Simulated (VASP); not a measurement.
A run of VASP 6.6.1 is set up as follows.

The input INCAR:

```
SYSTEM = HgC2S2N2
ALGO = Normal ; EDIFF = 1E-8
ENCUT = 520 ; ISIF = 2
ISMEAR = 0 ; KPAR = 4
LASPH = .True. ; LCALCEPS = .True.
LCHARG = .False. ; LMIXTAU = .True.
LREAL = .False. ; LWAVE = .False.
METAGGA = R2SCAN ; NELM = 80
PREC = Accurate ; SIGMA = 0.01
```

KPOINTS

```
k-points
0
Gamma
  6 6 4
  0 0 0
```

Contents of POSCAR:

```
HgC2S2N2
1.0
    5.3651968514     -1.9730271379      0.0625670135
    5.3651968514      1.9730271379      0.0625670135
   -0.5104669066      0.0000000000      6.3146240580
Hg C S N
1 2 2 2
Direct
    0.0000000000      0.0000000000      0.0000000000
    0.2647301866      0.2647301866      0.2226559384
    0.7352698134      0.7352698134      0.7773440616
    0.1295125221      0.1295125221      0.3309484832
    0.8704874779      0.8704874779      0.6690515168
    0.3623912697      0.3623912697      0.1508429785
    0.6376087303      0.6376087303      0.8491570215
```

Potentials or basis: VASP PAW PBE potentials, release 64 (Hg, C, S, N).

Run with:

```console
$ cat potpaw_PBE.64/Hg/POTCAR potpaw_PBE.64/C/POTCAR potpaw_PBE.64/S/POTCAR potpaw_PBE.64/N/POTCAR > POTCAR
$ mpirun -np 4 vasp_std > vasp.out
```

(1) What does it give for the electronic dielectric tensor (diagonal)?

(2) What does it give for the Born charges (mean of the diagonal)?

(3) Predict the band gap on the k mesh.

## Answers

(1) 5.32, 2.78, 3.45.

(2) Hg +2.22; C +0.77; S -0.59; N -1.28 e.

(3) 2.61 eV (least direct gap 2.73 eV).

Caveat: spin-orbit coupling is left out, which moves the levels of the heavy elements.

Time and hardware: the VASP run behind this (7 atoms in its input) needed 37 min of wall time on 4 MPI ranks of Intel Xeon Platinum 8375C (Ice Lake). The host was shared, so the time is rough.

A closer look at the VASP input:

The output of the VASP run above holds a warning:

```
One or more components of EFIELD_PEAD are too large for comfort. In
all probability, you are too near to the onset of Zener tunneling.
Possible SOLUTIONS:
) Choose a smaller electric field.
) Use a less dense grid of k-points.
```

The finite field is too strong for this gap and k mesh. Near the onset of Zener tunnelling the polarised state is no longer stable, and the response needn't be linear. A weaker field also needs a tight EDIFF, as the signal shrinks with it.

The run was repeated with this line in the INCAR, all else as before:

```
EFIELD_PEAD = 0.002 0.002 0.002
```

The warning no longer appears.

|  | first run | second run |
| --- | --- | --- |
| electronic dielectric constant, mean of the diagonal | 3.85 | 3.84 |
| largest Born charge in size, mean of the diagonal (e) | 2.22 | 2.23 |

Here the values hardly move, which could only be known by checking.

Both runs used VASP 6.6.1, the later one in a build with local bug fixes. The second took 96 min on one core of an Intel Xeon 6975P-C, on a shared host.
